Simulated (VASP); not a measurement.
# NaF (Pm-3m) in VASP: a series of runs

NaF is run at these levels: r2SCAN; tasks: single point.

Everything below comes from runs of VASP 6.6.1. Logs are shortened: lines on timing, memory, paths and dates and some standing lists are left out, and cuts for length are marked.

## (1) The cell of the first run

The structure is cubic, space group Pm-3m (No. 221). Conventional cell: a = 2.736 Å, b = 2.736 Å, c = 2.736 Å, α = 90.00°, β = 90.00°, γ = 90.00°. Within 3.1 Å of Na (site symmetry m-3m) lie 8 F at 2.37 Å and 6 Na at 2.74 Å. F (site symmetry m-3m) has 8 Na at 2.37 Å and 6 F at 2.74 Å within 3.1 Å.

## (2) Single point, r2SCAN (10.25 Å³/atom)

File POSCAR:

```
NaF
1.0
    2.7364592942      0.0000000000      0.0000000000
    0.0000000000      2.7364592942      0.0000000000
    0.0000000000      0.0000000000      2.7364592942
Na F
1 1
Direct
    0.0000000000      0.0000000000      0.0000000000
    0.5000000000      0.5000000000      0.5000000000
```

File INCAR.step1:

```
SYSTEM = NaF
ALGO = Normal
EDIFF = 1E-5
ENCUT = 660
GGA = PE
GGA_COMPAT = .FALSE.
ISMEAR = 0
LASPH = .TRUE.
LCHARG = .FALSE.
LREAL = .FALSE.
LWAVE = .TRUE.
NBANDS = 15
NELM = 120
PREC = Accurate
SIGMA = 0.01
```

File INCAR.step2:

```
SYSTEM = NaF
ALGO = Normal
EDIFF = 1E-6
ENCUT = 660
GGA_COMPAT = .FALSE.
ISIF = 2
ISMEAR = 0
ISTART = 1
LASPH = .TRUE.
LCHARG = .TRUE.
LELF = .TRUE.
LMIXTAU = .TRUE.
LREAL = .FALSE.
LVHAR = .TRUE.
LWAVE = .FALSE.
METAGGA = R2SCAN
NBANDS = 15
NELM = 120
PREC = Accurate
SIGMA = 0.01
```

File KPOINTS:

```
k-points
0
G
  8 8 8
  0 0 0
```

Potentials or basis: VASP PAW PBE potentials, release 64 (Na_sv, F).

Started as:

```sh
$ cat potpaw_PBE.64/Na_sv/POTCAR potpaw_PBE.64/F/POTCAR > POTCAR
$ cp INCAR.step1 INCAR
$ mpirun -np 1 vasp_std > vasp.out
$ cp INCAR.step2 INCAR
$ mpirun -np 1 vasp_std > vasp.out
```

OUTCAR:

```text
SYSTEM = NaF
   EDIFF = 1E-6
   ENCUT = 660
   ISIF = 2
   ISMEAR = 0
   ISTART = 1
   LASPH = .TRUE.
   LREAL = .FALSE.
   METAGGA = R2SCAN
   NELM = 120
   PREC = Accurate

 ion  position               nearest neighbor table
   1  0.000  0.000  0.000-
   2  0.500  0.500  0.500-

  LATTYP: Found a simple cubic cell.
 ALAT       =     2.7364592942

  Lattice vectors:

 A1 = (   2.7364592942,   0.0000000000,   0.0000000000)
 A2 = (   0.0000000000,   2.7364592942,   0.0000000000)
 A3 = (   0.0000000000,   0.0000000000,   2.7364592942)

Analysis of symmetry for initial positions (statically):
=====================================================================
 Subroutine PRICEL returns:
 Original cell was already a primitive cell.

 Routine SETGRP: Setting up the symmetry group for a
 simple cubic supercell.

 Subroutine GETGRP returns: Found 48 space group operations
 (whereof 48 operations were pure point group operations)
 out of a pool of 48 trial point group operations.

The static configuration has the point symmetry O_h .

Analysis of symmetry for dynamics (positions and initial velocities):
=====================================================================
 Subroutine PRICEL returns:
 Original cell was already a primitive cell.

 Routine SETGRP: Setting up the symmetry group for a
 simple cubic supercell.

 Subroutine GETGRP returns: Found 48 space group operations
 (whereof 48 operations were pure point group operations)
 out of a pool of 48 trial point group operations.

The dynamic configuration has the point symmetry O_h .

 Subroutine INISYM returns: Found 48 space group operations
 (whereof 48 operations are pure point group operations),
 and found     1 'primitive' translations

----------------------------------------------------------------------------------------

                                     Primitive cell

  volume of cell :      20.4912

  direct lattice vectors                    reciprocal lattice vectors
     2.736459294  0.000000000  0.000000000     0.365435730  0.000000000  0.000000000
     0.000000000  2.736459294  0.000000000     0.000000000  0.365435730  0.000000000
     0.000000000  0.000000000  2.736459294     0.000000000  0.000000000  0.365435730

  length of vectors
     2.736459294  2.736459294  2.736459294     0.365435730  0.365435730  0.365435730

  position of ions in fractional coordinates (direct lattice)
     0.000000000  0.000000000  0.000000000
     0.500000000  0.500000000  0.500000000

  ion indices of the primitive-cell ions
   primitive index   ion index
                 1           1
                 2           2

----------------------------------------------------------------------------------------

 KPOINTS: k-points

Automatic generation of k-mesh.
 Grid dimensions read from file:
 generate k-points for:    8    8    8

 Generating k-lattice:

  Cartesian coordinates                     Fractional coordinates (reciprocal lattice)
     0.045679466  0.000000000  0.000000000     0.125000000  0.000000000  0.000000000
     0.000000000  0.045679466  0.000000000     0.000000000  0.125000000  0.000000000
     0.000000000  0.000000000  0.045679466     0.000000000  0.000000000  0.125000000

  Length of vectors
     0.045679466  0.045679466  0.045679466

  Shift w.r.t. Gamma in fractional coordinates (k-lattice)
     0.000000000  0.000000000  0.000000000

 Subroutine IBZKPT returns following result:
 ===========================================

 Found     35 irreducible k-points:

 Following reciprocal coordinates:
            Coordinates               Weight
  0.000000  0.000000  0.000000      1.000000
  0.125000  0.000000  0.000000      6.000000
  0.250000  0.000000  0.000000      6.000000
  0.375000  0.000000  0.000000      6.000000
  0.500000  0.000000  0.000000      3.000000
  0.125000  0.125000  0.000000     12.000000
[... 16 lines left out ...]
  0.375000  0.375000  0.125000     24.000000
  0.500000  0.375000  0.125000     24.000000
 [... further k-points ...]
   k-points           NKPTS =     35   k-points in BZ     NKDIM =     35   number of bands    NBANDS=     15
   number of dos      NEDOS =    301   number of ions     NIONS =      2
   total plane-waves  NPLWV =  13824
   dimension x,y,z NGX =    24 NGY =   24 NGZ =   24
   dimension x,y,z NGXF=    48 NGYF=   48 NGZF=   48
   ions per type =               1   1
   NGX,Y,Z   is equivalent  to a cutoff of  14.58, 14.58, 14.58 a.u.
   NGXF,Y,Z  is equivalent  to a cutoff of  29.16, 29.16, 29.16 a.u.
 SYSTEM =  NaF
   PREC   = accura    normal or accurate (medium, high low for compatibility)
   ISTART =      1    job   : 0-new  1-cont  2-samecut
   ICHARG =      0    charge: 1-file 2-atom 10-const
   ISPIN  =      1    spin polarized calculation?
   LNONCOLLINEAR =      F non collinear calculations
   LSORBIT =      F    spin-orbit coupling
   LASPH  =      T    aspherical Exc in radial PAW
   ENCUT  =  660.0 eV  48.51 Ry    6.96 a.u.   5.73  5.73  5.73*2*pi/ulx,y,z
   NELM   =    120;   NELMIN=  2; NELMDL=  0     # of ELM steps
   EDIFF  = 0.1E-05   stopping-criterion for ELM
   LREAL  =      F    real-space projection
   EDIFFG = 0.1E-04   stopping-criterion for IOM
   NSW    =      0    number of steps for IOM
   IBRION =     -1    ionic relax: 0-MD 1-quasi-New 2-CG
   NFREE  =      0    steps in history (QN), initial steepest desc. (CG)
   ISIF   =      2    stress and relaxation
   ISYM   =      2    0-nonsym 1-usesym 2-fastsym
   POTIM  = 0.5000    time-step for ionic-motion
   TEBEG  =    0.0;   TEEND  =   0.0 temperature during run
   PSTRESS=    0.0 pullay stress
   NELECT =      16.0000    total number of electrons
   NUPDOWN=      -1.0000    fix difference up-down
   EMIN   =  10.00;   EMAX   =-10.00  energy-range for DOS
   EFERMI =   0.00;   METHOD = LEGACY
   ISMEAR =     0;   SIGMA  =   0.01  broadening in eV -4-tet -1-fermi 0-gaus
   EFERMI_NEDOS =   21; number of points for ismear=-14 and -15
   IALGO  =     38    algorithm
   IMIX   =      4    mixing-type and parameters
     AMIX     =   0.40;   BMIX     =  1.00
     AMIX_MAG =   1.60;   BMIX_MAG =  1.00
  volume/ion in A,a.u.               =      10.25        69.14
  Fermi-wavevector in a.u.,A,eV,Ry     =   1.507506  2.848774 30.920268  2.272576
  Thomas-Fermi vector in A             =   2.618083
   LORBIT       =      0    0 simple, 1 ext, 2 COOP (PROOUT), +10 PAW based schemes
   METAGGA = R2SCAN    functional components
   LHFCALC =     F    Hartree Fock is set to
   AEXX    =    0.0000 exact exchange contribution
   IVDW    =     0    specifies the selected vdW correction
   LEPSILON=     F    determine dielectric tensor
   LRPA    =     F    only Hartree local field effects (RPA)
 non-spin polarized calculation
 Gauss-broadening in eV      SIGMA  =   0.01
  energy-cutoff  :      660.00
  volume of cell :       20.49
 maximum number of plane-waves:       840
 NGX is ok and might be reduce to    24
   NGX = 11   NGY = 11   NGZ = 11

 number of electron      15.9999965 magnetization

 Free energy of the ion-electron system (eV)
  ---------------------------------------------------
  ext. energy  EPLUGINS =         0.00000000
  ---------------------------------------------------
  free energy    TOTEN  =       -12.26480587 eV

  energy without entropy =      -12.26480587  energy(sigma->0) =      -12.26480587

 E-fermi :  -0.3322     XC(G=0): -10.6860

 val. band max:       -0.3950393833   @ k =   0.5000   0.5000   0.0000
 cond. band min:       7.1028420286   @ k =   0.0000   0.0000   0.0000
 fundamental gap:      7.4978814119
 Fermi energy:        -0.3321815134

 k-point     1 :       0.0000    0.0000    0.0000
  band No.  band energies     occupation
      1     -50.6024      2.00000
      2     -21.5883      2.00000
      3     -20.8773      2.00000
      4     -20.8773      2.00000
      5     -20.8773      2.00000
      6      -0.7615      2.00000
      7      -0.7615      2.00000
      8      -0.7615      2.00000
      9       7.1028      0.00000
     10      16.7175      0.00000
     11      16.7175      0.00000
     12      26.2164      0.00000
     13      26.2164      0.00000
     14      26.2164      0.00000
     15      33.5788      0.00000

 k-point     2 :       0.1250    0.0000    0.0000
  band No.  band energies     occupation
      1     -50.5977      2.00000
      2     -21.6974      2.00000
      3     -20.8751      2.00000
      4     -20.8751      2.00000
      5     -20.7602      2.00000
      6      -1.2061      2.00000
      7      -0.7426      2.00000
      8      -0.7426      2.00000
      9       7.6452      0.00000
     10      16.5735      0.00000
     11      17.0329      0.00000
     12      26.1239      0.00000
     13      26.1239      0.00000
     14      26.6135      0.00000
     15      31.9622      0.00000

 k-point     3 :       0.2500    0.0000    0.0000
  band No.  band energies     occupation
      1     -50.5864      2.00000
      2     -21.8973      2.00000
      3     -20.8652      2.00000
      4     -20.8652      2.00000
      5     -20.5326      2.00000
      6      -2.1369      2.00000
      7      -0.6963      2.00000
      8      -0.6963      2.00000
      9       8.9687      0.00000
     10      15.8795      0.00000
     11      17.9761      0.00000
     12      25.8722      0.00000
     13      25.8722      0.00000
     14      28.1604      0.00000
     15      28.2280      0.00000
[... 343 lines left out ...]
 k-point    23 :       0.3750    0.3750    0.1250
  band No.  band energies     occupation
      1     -50.5456      2.00000
      2     -21.5072      2.00000
      3     -21.1085      2.00000
      4     -20.8723      2.00000
      5     -20.6172      2.00000
      6      -2.3546      2.00000
      7      -2.2009      2.00000
      8      -0.7651      2.00000
      9      12.9881      0.00000
     10      15.6928      0.00000
     11      16.6670      0.00000
     12      19.9316      0.00000
     13      23.6797      0.00000
     14      24.6198      0.00000
     15      31.3160      0.00000

 k-point    24 :       0.5000    0.3750    0.1250
  band No.  band energies     occupation
      1     -50.5412      2.00000
      2     -21.4124      2.00000
      3     -21.1047      2.00000
      4     -20.8647      2.00000
      5     -20.7208      2.00000
      6      -2.5256      2.00000
      7      -2.1771      2.00000
      8      -0.7296      2.00000
      9      13.4400      0.00000
     10      15.3509      0.00000
     11      16.9285      0.00000
     12      18.9982      0.00000
     13      24.0994      0.00000
     14      24.2175      0.00000
     15      31.9012      0.00000

 [... further k-points ...]

------------------------ aborting loop because EDIFF is reached ----------------------------------------

  FORCE on cell =-STRESS in cart. coord.  units (eV):
  Direction    XX          YY          ZZ          XY          YZ          ZX
  --------------------------------------------------------------------------------------
  -------------------------------------------------------------------------------------
  Total       -0.1034817     -0.1034817     -0.1034817      0.0000000      0.0000000      0.0000000
  in kB       -8.0910941     -8.0910941     -8.0910941      0.0000000      0.0000000      0.0000000
  external PRESSURE =      -8.0910941 kB  Pullay stress =       0.0000000 kB

 VOLUME and BASIS-vectors are now :
 -----------------------------------------------------------------------------
  energy-cutoff  :      660.00
  volume of cell :       20.49
      direct lattice vectors                 reciprocal lattice vectors
     2.736459294  0.000000000  0.000000000     0.365435730  0.000000000  0.000000000
     0.000000000  2.736459294  0.000000000     0.000000000  0.365435730  0.000000000
     0.000000000  0.000000000  2.736459294     0.000000000  0.000000000  0.365435730

 POSITION                                       TOTAL-FORCE (eV/Angst)
 -----------------------------------------------------------------------------------
      0.00000      0.00000      0.00000         0.000000      0.000000      0.000000
      1.36823      1.36823      1.36823         0.000000      0.000000      0.000000
 -----------------------------------------------------------------------------------
    total drift:                                0.000000      0.000000     -0.000000

  FREE ENERGIE OF THE ION-ELECTRON SYSTEM (eV)
  ---------------------------------------------------
  free  energy   TOTEN  =       -12.2648058729 eV

  energy  without entropy=      -12.2648058729  energy(sigma->0) =      -12.26480587
```

It took 32 s on 1 thread of AMD EPYC 7R13 (Zen 3), shared host; peak memory 0.11 GiB.

What came out:

- Free energy: -12.2648 eV
- Band gap on the k mesh: 7.50 eV (least direct gap 7.86 eV)

Levels at points of the mesh, in eV from the valence-band top:
```tsv
k point	band 5	band 6	band 7	band 8	band 9	band 10	band 11	band 12
(0.00, 0.00, 0.00)	-20.48	-0.37	-0.37	-0.37	7.50	17.11	17.11	26.61
(0.50, 0.00, 0.00)	-19.86	-2.85	-0.23	-0.23	12.41	13.62	21.57	22.90
(0.50, 0.50, 0.00)	-20.42	-2.05	-2.05	0.00	13.48	17.15	17.15	17.33
(0.50, 0.50, 0.50)	-20.32	-1.84	-1.84	-1.84	15.97	15.97	15.97	21.57
```

Caveat: the cutoff is under 1.25 times the usual one of these potentials, so pressure, stress and relaxed cells hold a basis-set (Pulay) error; the PAW data sets were made with another functional, which shifts forces and pressure a little. A k mesh can miss the band edges.

## (3) Single point, r2SCAN (10.25 Å³/atom)

POSCAR is that of step 2.

INCAR.step1: that of step 2 with these lines changed.

```diff
@@ -3,3 +3,3 @@
 EDIFF = 1E-5
-ENCUT = 660
+ENCUT = 970
 GGA = PE
```

INCAR.step2: that of step 2 with these lines changed.

```diff
@@ -3,3 +3,3 @@
 EDIFF = 1E-6
-ENCUT = 660
+ENCUT = 970
 GGA_COMPAT = .FALSE.
```

KPOINTS is that of step 2.

Potentials or basis: VASP PAW PBE potentials, release 64 (Na_sv, F).

Started as:

```sh
$ cat potpaw_PBE.64/Na_sv/POTCAR potpaw_PBE.64/F/POTCAR > POTCAR
$ cp INCAR.step1 INCAR
$ mpirun -np 1 vasp_std > vasp.out
$ cp INCAR.step2 INCAR
$ mpirun -np 1 vasp_std > vasp.out
```

It took 36 s on 1 thread of Intel Xeon 6975P-C (Granite Rapids), shared host; peak memory 0.16 GiB.

The run converged. Its results:

* Free energy: -12.2707 eV
* Pressure: 3.7 GPa
* Band gap on the k mesh: 7.50 eV (least direct gap 7.87 eV)

Levels at points of the mesh, in eV from the valence-band top:
| k point | band 5 | band 6 | band 7 | band 8 | band 9 | band 10 | band 11 | band 12 |
| --- | --- | --- | --- | --- | --- | --- | --- | --- |
| (0.00, 0.00, 0.00) | -20.49 | -0.37 | -0.37 | -0.37 | 7.50 | 17.11 | 17.11 | 26.62 |
| (0.50, 0.00, 0.00) | -19.87 | -2.85 | -0.23 | -0.23 | 12.41 | 13.62 | 21.57 | 22.90 |
| (0.50, 0.50, 0.00) | -20.43 | -2.05 | -2.05 | 0.00 | 13.48 | 17.16 | 17.16 | 17.34 |
| (0.50, 0.50, 0.50) | -20.31 | -1.84 | -1.84 | -1.84 | 15.97 | 15.97 | 15.97 | 21.58 |

Caveat: the cell stands under pressure; the PAW data sets were made with another functional, which shifts forces and pressure a little.

A closer look at the VASP input:

A setting needs another look in one of the VASP runs behind these results (NaF, r2SCAN, 8×8×8 mesh, Na_sv). ENCUT = 660 eV leaves little margin over the default cutoff (ENMAX) of the Na_sv potential. An incomplete basis shows most in the stress, where it acts as a false pressure (Pulay stress), and so also in a relaxed cell. The usual choice for stresses is about 1.3 times the largest ENMAX.

The run was repeated with this line in the INCAR, and nothing else changed:

```
ENCUT = 840
```

|  | first run | second run |
| --- | --- | --- |
| pressure (GPa) | -0.81 | 4.10 |
| gap on the k mesh (eV) | 7.50 | 7.50 |

With the change the pressure rises by 4.91 GPa. As far as this setting goes, the second run's values are the better ones. The other settings and the input cell are as before, and weren't tested.

Both runs used VASP 6.6.1, the later one in a build with local bug fixes that don't change this comparison. The second took 31 s on one core of an Intel Xeon 6975P-C, on a shared host.
